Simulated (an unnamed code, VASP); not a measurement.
# WO2 in two plane-wave programs, part 2 of 2

Aim: how closely do two programs agree when they are given the same cell, functional and k mesh? The cell is taken from a series of runs on this material, whose earlier steps may have relaxed, scaled, displaced or heated it; both programs get it as it stands.

VASP 6.6.1 and the unnamed code.

So far: Starting point; the unnamed code: zone-centre phonons, LDA.

## Step 3: VASP: zone-centre phonons, LDA

Level of this step: LDA, no spin polarisation; plane waves and PAW (W, O) (VASP).

The same cell, functional (in two slightly different forms), mesh and smearing now go to VASP, with its own data sets.

Lines of VASP's logs that name or quote its potential files are left out.

Input file INCAR:

```
SYSTEM = WO2
PREC = Accurate
ENCUT = 600
EDIFF = 1E-08
NELM = 120
ISMEAR = 1
SIGMA = 0.2
LREAL = .FALSE.
ALGO = Normal
GGA = CA
NBANDS = 15
LASPH = .TRUE.
LORBIT = 11
LWAVE = .FALSE.
LCHARG = .FALSE.
ISIF = 2
LDIPOL = .TRUE.
IDIPOL = 3
DIPOL = 0.5 0.5 0.353
LVHAR = .TRUE.
IBRION = 8
GGA_COMPAT = .FALSE.
NELMDL = -8
KPAR = 2
```

Input file POSCAR:

```
WO2
1.0
    2.7974662738      0.0000000000      0.0000000000
   -1.3987331369      2.4226768594      0.0000000000
    0.0000000000      0.0000000000     28.3080000000
W O
1 2
Direct
    0.0000000000      0.0000000000      0.3532570298
    0.3333333333      0.6666666667      0.3961763960
    0.6666666667      0.3333333333      0.3103376636
```

Input file KPOINTS:

```
Automatic mesh
0
Gamma
18 18 1
0 0 0
```

The projector-augmented-wave data sets are W and O (LDA family, release 64).

On the command line:

```
mpirun -np 2 vasp_std
```

Numbers of over 12 decimals in the logs are rounded to 6 here.

The program printed:

```text
[banner, memory and clock lines left out]
running    2 mpi-ranks, on    1 nodes
 distrk:  each k-point on    1 cores,    2 groups
 distr:  one band on    1 cores,    1 groups

 POSCAR found type information on POSCAR W O
 POSCAR found :  2 types and       3 ions
 LDA part: xc-table for (Slater(with rela. corr.)+CA(PZ))
 , standard interpolation
 POSCAR, INCAR and KPOINTS ok, starting setup
 FFT: planning ... GRIDC
 FFT: planning ... GRID_SOFT
 FFT: planning ... GRID
 WAVECAR not read
 entering main loop
       N       E                     dE             d eps       ncg     rms          rms(c)
DAV:   1     0.175662816087E+03    0.17566E+03   -0.71926E+03  1118   0.993E+02
DAV:   2    -0.124827566769E+02   -0.18815E+03   -0.17187E+03  1894   0.221E+02
DAV:   3    -0.345672891550E+02   -0.22085E+02   -0.21837E+02  1588   0.967E+01
DAV:   4    -0.349282576801E+02   -0.36097E+00   -0.35820E+00  1474   0.145E+01
DAV:   5    -0.349332809319E+02   -0.50233E-02   -0.50140E-02  1460   0.151E+00
DAV:   6    -0.349333622454E+02   -0.81313E-04   -0.81293E-04  1516   0.195E-01
DAV:   7    -0.349333645279E+02   -0.22825E-05   -0.22826E-05  1516   0.276E-02
DAV:   8    -0.349333646096E+02   -0.81677E-07   -0.81993E-07  1544   0.456E-03    0.410E+01
DAV:   9    -0.309135996442E+02    0.40198E+01   -0.17528E+01  1530   0.381E+01    0.138E+01
DAV:  10    -0.306806026454E+02    0.23300E+00   -0.41623E+00  1418   0.208E+01    0.141E+01
DAV:  11    -0.303626693037E+02    0.31793E+00   -0.68597E-01  1502   0.904E+00    0.389E+00
DAV:  12    -0.303551786411E+02    0.74907E-02   -0.66643E-02  1411   0.247E+00    0.992E-01
DAV:  13    -0.303552799037E+02   -0.10126E-03   -0.15749E-03  1565   0.340E-01    0.539E-01
DAV:  14    -0.303552367142E+02    0.43190E-04   -0.51556E-04  1271   0.185E-01    0.280E-01
[...]
DAV:  23    -0.303553568900E+02   -0.85696E-06   -0.16678E-08  1333   0.476E-04    0.542E-04
DAV:  24    -0.303553575539E+02   -0.66397E-06   -0.19948E-08  1260   0.507E-04    0.991E-05
DAV:  25    -0.303553577279E+02   -0.17393E-06   -0.25296E-09  1221   0.213E-04    0.220E-04
DAV:  26    -0.303553577763E+02   -0.48411E-07   -0.54497E-10  1220   0.133E-04    0.927E-05
DAV:  27    -0.303553577967E+02   -0.20425E-07   -0.97979E-11  1101   0.655E-05    0.323E-05
DAV:  28    -0.303553578136E+02   -0.16889E-07   -0.49350E-11  1031   0.478E-05    0.173E-05
DAV:  29    -0.303553578255E+02   -0.11970E-07    0.17502E-11  1101   0.425E-05    0.234E-05
DAV:  30    -0.303553578270E+02   -0.14695E-08    0.47985E-11  1248   0.191E-05
   1 F= -.30355358E+02 E0= -.30355174E+02  d E =-.551953E-03
 Linear response reoptimize wavefunctions to high precision
DAV:   1    -0.303553578274E+02   -0.38858E-09    0.52816E-11  1290   0.662E-06
DAV:   2    -0.303553578274E+02    0.22737E-10    0.56633E-11  1269   0.260E-06
 Linear response DOF=           4
 Linear response progress:
  Degree of freedom:   1/  4
       N       E                     dE             d eps       ncg     rms          rms(c)
RMM:   1    -0.109952284722E+00   -0.10995E+00   -0.84462E-02  6158   0.211E+00
RMM:   2    -0.105011761863E+00    0.49405E-02   -0.47135E-03  4301   0.491E-01    0.176E-01
RMM:   3    -0.104488777110E+00    0.52298E-03   -0.31048E-04  4225   0.101E-01    0.101E-01
RMM:   4    -0.104392953610E+00    0.95823E-04   -0.37762E-04  4261   0.120E-01    0.118E-02
RMM:   5    -0.104443773623E+00   -0.50820E-04   -0.38562E-06  4638   0.121E-02    0.274E-03
RMM:   6    -0.104450204039E+00   -0.64304E-05   -0.33243E-07  4629   0.350E-03    0.689E-04
RMM:   7    -0.104449954269E+00    0.24977E-06   -0.16651E-08  4863   0.918E-04    0.222E-04
RMM:   8    -0.104449994963E+00   -0.40694E-07    0.34852E-09  4856   0.221E-04    0.411E-05
RMM:   9    -0.104449965071E+00    0.29892E-07    0.28113E-08  5062   0.532E-05    0.123E-05
RMM:  10    -0.104449989045E+00   -0.23975E-07    0.20840E-08  4871   0.219E-05    0.175E-06
RMM:  11    -0.104449992339E+00   -0.32933E-08    0.16987E-08  4932   0.871E-06    0.730E-07
 first order change of Fermi-energy  -0.79644E-04
 force on displaced ion       1 direction 1 : -14.531   0.000   0.000
 Linear response progress:
  Degree of freedom:   2/  4
       N       E                     dE             d eps       ncg     rms          rms(c)
RMM:   1    -0.166245178298E+00   -0.16625E+00   -0.10647E-01  2649   0.219E+00
RMM:   2    -0.159343339369E+00    0.69018E-02   -0.43826E-03  1804   0.535E-01    0.292E-01
RMM:   3    -0.153555426883E+00    0.57879E-02   -0.15709E-02  1881   0.597E-01    0.397E-01
[... 3 lines left out ...]
RMM:   7    -0.150712407397E+00   -0.84226E-04   -0.22961E-05  1875   0.267E-02    0.493E-03
RMM:   8    -0.150883520431E+00   -0.17111E-03   -0.35640E-05  1932   0.255E-02    0.184E-03
RMM:   9    -0.150908754869E+00   -0.25234E-04   -0.36161E-06  1997   0.748E-03    0.110E-03
RMM:  10    -0.150937769090E+00   -0.29014E-04   -0.33423E-06  1965   0.590E-03    0.569E-04
RMM:  11    -0.150939768199E+00   -0.19991E-05   -0.52446E-07  2039   0.218E-03    0.409E-04
RMM:  12    -0.150937965938E+00    0.18023E-05   -0.57897E-07  2050   0.174E-03    0.200E-04
RMM:  13    -0.150933853767E+00    0.41122E-05   -0.10823E-06  2084   0.101E-03    0.135E-04
RMM:  14    -0.150926355512E+00    0.74983E-05   -0.68084E-07  2101   0.826E-04    0.642E-05
RMM:  15    -0.150923209750E+00    0.31458E-05    0.38382E-07  2009   0.288E-04    0.310E-05
RMM:  16    -0.150920847756E+00    0.23620E-05    0.24675E-07  2049   0.232E-04    0.154E-05
RMM:  17    -0.150919801465E+00    0.10463E-05   -0.60958E-08  2057   0.167E-04    0.482E-06
RMM:  18    -0.150919727127E+00    0.74338E-07    0.12387E-08  2025   0.477E-05    0.332E-06
RMM:  19    -0.150919663739E+00    0.63388E-07   -0.17606E-08  2014   0.392E-05    0.117E-06
RMM:  20    -0.150919717549E+00   -0.53809E-07   -0.20047E-08  1807   0.141E-05    0.148E-06
RMM:  21    -0.150919784662E+00   -0.67113E-07   -0.36712E-08  2007   0.128E-05    0.103E-06
RMM:  22    -0.150919874613E+00   -0.89951E-07    0.16554E-08  1838   0.903E-06    0.179E-07
RMM:  23    -0.150919888790E+00   -0.14177E-07    0.95833E-09  1762   0.521E-06    0.145E-07
RMM:  24    -0.150919896775E+00   -0.79850E-08    0.60247E-09  1699   0.491E-06    0.592E-08
 first order change of Fermi-energy   0.14747E+00
 force on displaced ion       1 direction 3 :   0.000   0.000 -35.672
 Linear response progress:
  Degree of freedom:   3/  4
       N       E                     dE             d eps       ncg     rms          rms(c)
RMM:   1    -0.349600417447E+00   -0.34960E+00    0.28882E-01 10182   0.433E+00
RMM:   2    -0.344061840528E+00    0.55386E-02   -0.72371E-03  7463   0.674E-01    0.267E-01
RMM:   3    -0.345199117565E+00   -0.11373E-02   -0.46695E-04  7152   0.145E-01    0.153E-01
RMM:   4    -0.346829851992E+00   -0.16307E-02   -0.31316E-04  6720   0.128E-01    0.172E-02
RMM:   5    -0.346703178628E+00    0.12667E-03   -0.14350E-05  8314   0.264E-02    0.441E-03
RMM:   6    -0.346652846077E+00    0.50333E-04   -0.11871E-06  8186   0.712E-03    0.166E-03
RMM:   7    -0.346639813124E+00    0.13033E-04   -0.10411E-07  8635   0.220E-03    0.621E-04
RMM:   8    -0.346639809841E+00    0.32822E-08    0.13238E-07  9067   0.521E-04    0.181E-04
RMM:   9    -0.346639403037E+00    0.40680E-06   -0.65272E-08  8760   0.141E-04    0.340E-05
RMM:  10    -0.346639495693E+00   -0.92656E-07   -0.10154E-07  9101   0.445E-05    0.979E-06
RMM:  11    -0.346639459728E+00    0.35965E-07   -0.38701E-09  8999   0.210E-05    0.348E-06
RMM:  12    -0.346639482020E+00   -0.22292E-07   -0.30834E-08  8832   0.161E-05    0.202E-06
RMM:  13    -0.346639491057E+00   -0.90379E-08   -0.12927E-08  8722   0.137E-05    0.140E-06
 first order change of Fermi-energy  -0.19743E-04
 force on displaced ion       2 direction 1 :  -9.509  -0.085   0.126
 Linear response progress:
  Degree of freedom:   4/  4
       N       E                     dE             d eps       ncg     rms          rms(c)
RMM:   1    -0.424008219031E+00   -0.42401E+00    0.34143E-01  2738   0.480E+00
RMM:   2    -0.391811911478E+00    0.32196E-01   -0.17622E-02  1888   0.112E+00    0.716E-01
RMM:   3    -0.391292143197E+00    0.51977E-03   -0.13578E-02  1837   0.718E-01    0.474E-01
RMM:   4    -0.389890060181E+00    0.14021E-02   -0.46971E-03  1849   0.453E-01    0.291E-01
RMM:   5    -0.390650593575E+00   -0.76053E-03   -0.50657E-04  1867   0.139E-01    0.275E-02
RMM:   6    -0.390509549541E+00    0.14104E-03   -0.36451E-05  1891   0.367E-02    0.165E-02
RMM:   7    -0.390456504850E+00    0.53045E-04   -0.10053E-05  1889   0.225E-02    0.296E-03
RMM:   8    -0.390476488614E+00   -0.19984E-04   -0.85890E-07  1851   0.473E-03    0.166E-03
RMM:   9    -0.390528538966E+00   -0.52050E-04   -0.29748E-06  1956   0.725E-03    0.785E-04
RMM:  10    -0.390548118511E+00   -0.19580E-04   -0.10868E-06  2038   0.387E-03    0.454E-04
RMM:  11    -0.390547891961E+00    0.22655E-06   -0.35654E-07  2000   0.188E-03    0.275E-04
RMM:  12    -0.390543237475E+00    0.46545E-05   -0.15138E-07  2086   0.125E-03    0.116E-04
RMM:  13    -0.390538004235E+00    0.52332E-05    0.10931E-07  2103   0.692E-04    0.583E-05
RMM:  14    -0.390533478451E+00    0.45258E-05    0.75450E-07  2081   0.380E-04    0.414E-05
RMM:  15    -0.390529792753E+00    0.36857E-05    0.46658E-07  2079   0.262E-04    0.151E-05
RMM:  16    -0.390528535508E+00    0.12572E-05    0.35259E-07  2035   0.120E-04    0.951E-06
RMM:  17    -0.390527886976E+00    0.64853E-06    0.11722E-07  2045   0.895E-05    0.379E-06
RMM:  18    -0.390527709354E+00    0.17762E-06    0.77030E-08  2051   0.592E-05    0.231E-06
RMM:  19    -0.390527705886E+00    0.34682E-08    0.32841E-08  1994   0.322E-05    0.174E-06
 first order change of Fermi-energy  -0.30881E+01
 force on displaced ion       2 direction 3 :  -0.000  -0.000 -25.052
 Linear response finished
```

Parts of OUTCAR (step 3):

```text
ion  position               nearest neighbor table
   1  0.000  0.000  0.353-   3 2.02   2 2.02   3 2.02   2 2.02   3 2.02   2 2.02
   2  0.333  0.667  0.396-   1 2.02   1 2.02   1 2.02
   3  0.667  0.333  0.310-   1 2.02   1 2.02   1 2.02

  LATTYP: Found a hexagonal cell.
 ALAT       =     2.7974662738
 C/A-ratio  =    10.1191568474

 Subroutine GETGRP returns: Found 12 space group operations
 (whereof  6 operations were pure point group operations)

The static configuration has the point symmetry C_3v.
 The point group associated with its full space group is D_3d.

 Found     37 irreducible k-points:

   k-points           NKPTS =     37   k-points in BZ     NKDIM =     37   number of bands    NBANDS=     15

   dimension x,y,z NGX =    24 NGY =   24 NGZ =  240
   dimension x,y,z NGXF=    48 NGYF=   48 NGZF=  480

   ENCUT  =  600.0 eV  44.10 Ry    6.64 a.u.   5.59  5.59 56.54*2*pi/ulx,y,z

   NELECT =      18.0000    total number of electrons

 k-points in reciprocal lattice and weights: Automatic mesh
   0.00000000  0.00000000  0.00000000       0.003
   0.05555556  0.00000000  0.00000000       0.019
   0.11111111  0.00000000  0.00000000       0.019
   0.16666667  0.00000000  0.00000000       0.019
   0.22222222  0.00000000  0.00000000       0.019
   0.27777778  0.00000000  0.00000000       0.019
   0.33333333  0.00000000  0.00000000       0.019
   0.38888889  0.00000000  0.00000000       0.019
   0.44444444  0.00000000  0.00000000       0.019
[...]
0.33333333  0.27777778  0.00000000       0.037
   0.33333333  0.33333333  0.00000000       0.006

 dipolmoment           0.000000      0.000000     -0.000000 electrons x Angstroem

 average (electrostatic) potential at core
       1 -51.9145       2 -82.0632       3 -82.0632

  Total        2.3534790      2.3534790      0.3797880      0.0000000      0.0000000      0.0000000
  in kB       19.6540189     19.6540189      3.1716284      0.0000000      0.0000000      0.0000000
  external PRESSURE =      14.1598887 kB  Pullay stress =       0.0000000 kB

  energy-cutoff  :      600.00
  volume of cell :      191.85
      direct lattice vectors                 reciprocal lattice vectors
     2.797466274  0.000000000  0.000000000     0.357466329  0.206383281  0.000000000
    -1.398733137  2.422676859  0.000000000     0.000000000  0.412766563  0.000000000
     0.000000000  0.000000000 28.308000000     0.000000000  0.000000000  0.035325703

 POSITION                                       TOTAL-FORCE (eV/Angst)
 -----------------------------------------------------------------------------------
      0.00000      0.00000     10.00000         0.000000      0.000000      0.000000
     -0.00000      1.61512     11.21496         0.000000     -0.000000      0.192094
      1.39873      0.80756      8.78504        -0.000000     -0.000000     -0.192094
 -----------------------------------------------------------------------------------
    total drift:                                0.000000      0.000000      0.000011

 Eigenvectors and eigenvalues of the dynamical matrix
 ----------------------------------------------------

   1 f  =   20.637370 THz   129.668418 2PiTHz  688.388555 cm-1    85.349265 meV
             X         Y         Z           dx          dy          dz
      0.000000  0.000000 10.000000     0.000000    0.000000    0.337166
     -0.000000  1.615118 11.214961     0.000000    0.000000   -0.665702
      1.398733  0.807559  8.785039     0.000000    0.000000   -0.665702

   2 f  =   19.697294 THz   123.761746 2PiTHz  657.030992 cm-1    81.461424 meV
             X         Y         Z           dx          dy          dz
      0.000000  0.000000 10.000000     0.000000    0.000000    0.000000
     -0.000000  1.615118 11.214961     0.000000    0.000000   -0.707107
      1.398733  0.807559  8.785039     0.000000    0.000000    0.707107

   3 f  =   13.496389 THz    84.800315 2PiTHz  450.191086 cm-1    55.816556 meV
             X         Y         Z           dx          dy          dz
      0.000000  0.000000 10.000000    -0.000000   -0.000000   -0.000000
     -0.000000  1.615118 11.214961     0.000001    0.707107   -0.000000
      1.398733  0.807559  8.785039    -0.000001   -0.707107    0.000000

   4 f  =   13.496389 THz    84.800315 2PiTHz  450.191086 cm-1    55.816556 meV
             X         Y         Z           dx          dy          dz
      0.000000  0.000000 10.000000     0.000000    0.000000   -0.000000
     -0.000000  1.615118 11.214961    -0.707107    0.000001    0.000000
      1.398733  0.807559  8.785039     0.707107   -0.000001    0.000000

   5 f  =   11.298553 THz    70.990904 2PiTHz  376.879169 cm-1    46.727041 meV
             X         Y         Z           dx          dy          dz
      0.000000  0.000000 10.000000     0.000003    0.389017   -0.000000
     -0.000000  1.615118 11.214961    -0.000004   -0.651408   -0.000000
      1.398733  0.807559  8.785039    -0.000004   -0.651408    0.000000

   6 f  =   11.298553 THz    70.990904 2PiTHz  376.879169 cm-1    46.727041 meV
             X         Y         Z           dx          dy          dz
      0.000000  0.000000 10.000000     0.389017   -0.000003    0.000000
     -0.000000  1.615118 11.214961    -0.651408    0.000004   -0.000000
      1.398733  0.807559  8.785039    -0.651408    0.000004    0.000000

   7 f/i=    0.048804 THz     0.306642 2PiTHz    1.627915 cm-1     0.201836 meV
             X         Y         Z           dx          dy          dz
      0.000000  0.000000 10.000000    -0.920654   -0.032589   -0.000000
     -0.000000  1.615118 11.214961    -0.274904   -0.009731    0.000000
      1.398733  0.807559  8.785039    -0.274904   -0.009731    0.000000

   8 f/i=    0.048804 THz     0.306642 2PiTHz    1.627915 cm-1     0.201836 meV
             X         Y         Z           dx          dy          dz
      0.000000  0.000000 10.000000     0.032589   -0.920654   -0.000000
     -0.000000  1.615118 11.214961     0.009731   -0.274904   -0.000000
      1.398733  0.807559  8.785039     0.009731   -0.274904    0.000000

   9 f/i=    1.060447 THz     6.662983 2PiTHz   35.372691 cm-1     4.385653 meV
             X         Y         Z           dx          dy          dz
      0.000000  0.000000 10.000000    -0.000000    0.000000   -0.941445
     -0.000000  1.615118 11.214961    -0.000000    0.000000   -0.238412
      1.398733  0.807559  8.785039     0.000000    0.000000   -0.238412

 ELASTIC MODULI CONTR FROM IONIC RELAXATION (kBar)
 Direction    XX          YY          ZZ          XY          YZ          ZX
 --------------------------------------------------------------------------------
 XX        -559.8407     -6.5234   -420.4438      0.0000    269.2289     -0.0000
 YY          -6.5234   -559.8407   -420.4438      0.0000   -269.2289     -0.0000
 ZZ        -420.4438   -420.4438   -624.2379      0.0000     -0.0000     -0.0000
 XY           0.0000      0.0000      0.0000   -276.6587     -0.0000    298.9433
 YZ         269.2289   -269.2289     -0.0000     -0.0000   -261.9986      0.0000
 ZX          -0.0000     -0.0000     -0.0000    298.9433      0.0000   -323.0229
 --------------------------------------------------------------------------------

 vacuum level on the upper side and lower side of the slab         2.026         2.026
```

This run has no spin polarisation, so a moment on W, if there is one, isn't seen. Energies printed during the response cycles are not total energies of the cell. The data set W keeps the semicore shell frozen, which is cheaper and a little less accurate.

## Step 4: Side by side

Known differences besides the potentials themselves: the two LDA forms differ slightly; the unnamed code cuts the interaction across the vacuum, VASP repeats the sheet with a dipole correction (LDIPOL); the data sets hold 26 valence electrons in the unnamed code (on its PAW soft_1 files) and 18 in VASP; the cutoff is 420 eV in the unnamed code and 600 eV in VASP; VASP's log shows a relativistic correction to its local exchange, the unnamed code's none. Total energies have different zeros and are not compared.

Both answers:

| quantity | unnamed code | VASP | difference |
| --- | --- | --- | --- |
| frequency 9 of the sorted lists (cm⁻¹) | 642.1 | 688.4 | -46.3 |

That frequency is where the two lists differ most. Here are all the zone-centre modes by rising frequency (cm⁻¹; imaginary ones negative). Three are rigid translations and should lie at zero:

| program | modes |
| --- | --- |
| unnamed code | 0.0, 0.0, 0.0, 363.9, 363.9, 431.0, 431.0, 617.8, 642.1 |
| VASP | -35.4, -1.6, -1.6, 376.9, 376.9, 450.2, 450.2, 657.0, 688.4 |

Not compared: the zone-centre modes one by one (VASP has an acoustic mode far from zero). Where the cell holds vacuum, a pressure given here is an average over it and none of the material.

## Step 5: What came out

| Item | Value |
| --- | --- |
| difference in frequency 9 of the sorted lists (zone-centre phonons, LDA) | -46 cm⁻¹ |

The difference in frequency 9 of the sorted lists is -46 cm⁻¹ (zone-centre phonons, LDA). The data sets hold unlike numbers of valence electrons (26 in the unnamed code and 18 in VASP), so part of the differences may come from the potentials. What causes the difference of the zone-centre phonons, LDA pair stays open here. How closely two codes agree says nothing of how well the functional describes the real material.

## Going back: the dipole correction in a response run

The input of VASP's phonon run in step 3 combines linear response (IBRION = 8) with the dipole correction (LDIPOL). VASP doesn't warn of that, but in this version the combination can spoil the modes that move atoms along the normal. The modes show it: a free slab can be moved in any direction at no cost, so three of them must be zero, yet only two lie within 10 cm⁻¹ of zero.

The rerun leaves the dipole correction out. Changes to INCAR:

```diff
-LDIPOL = .TRUE.
-IDIPOL = 3
-DIPOL = 0.5 0.5 0.353
-LVHAR = .TRUE.
-KPAR = 2
+KPAR = 4
```

KPAR shares the k points among the ranks. The runs of the test:

| run | LDIPOL |
| --- | --- |
| first run | on |
| rerun | off |
| finite displacements | on |

The modes in cm⁻¹, with imaginary ones negative and each column sorted, so that a row need not be the same vibration throughout:

| no. | first run | rerun | finite displacements | unnamed code, unchanged |
| --- | --- | --- | --- | --- |
| 1 | -35.4 | -1.6 | -0.2 | 0.0 |
| 2 | -1.6 | -1.6 | -0.2 | 0.0 |
| 3 | -1.6 | 0.0 | -0.1 | 0.0 |
| 4 | 376.9 | 376.9 | 380.0 | 363.9 |
| 5 | 376.9 | 376.9 | 380.0 | 363.9 |
| 6 | 450.2 | 450.2 | 442.7 | 431.0 |
| 7 | 450.2 | 450.2 | 442.7 | 431.0 |
| 8 | 657.0 | 631.1 | 628.4 | 617.8 |
| 9 | 688.4 | 654.4 | 654.4 | 642.1 |

Finite displacements (IBRION = 6) are an independent check, and do work with the dipole correction. Row by row, the rerun and that check differ by at most 7.5 cm⁻¹. The first run was on 2 MPI ranks of Intel Xeon 6975P-C (Granite Rapids), shared host. The new runs used another build of VASP 6.6.1, on 4 MPI ranks of AMD EPYC (Zen 3) in a virtual machine, shared host.

Row by row, the first run and the rerun differ most at no. 1 (-35.4 against -1.6 cm⁻¹), no. 8 (657.0 against 631.1 cm⁻¹) and no. 9 (688.4 against 654.4 cm⁻¹). Row by row, the rerun and the unnamed code differ most at no. 6 (450.2 against 431.0 cm⁻¹), no. 7 (450.2 against 431.0 cm⁻¹) and no. 8 (631.1 against 617.8 cm⁻¹). These values supersede the first ones. Other numbers and conclusions above still rest on the first settings, and may be off too.

[Lines on the potential files, build, host, timing and source positions are cut from VASP's logs without a mark.]

[Logs are printed without paths, hosts, clocks, repeated set-up lines and the standing remarks that a program may print on its own settings, such as how far it seeks lower states.]

[Hosts, paths, dates, database ids (printed as entryN), source tags and the programs' standing remarks are cut or masked in the printed files.]

[VASP runs that did not converge can be left out without a line of their own.]
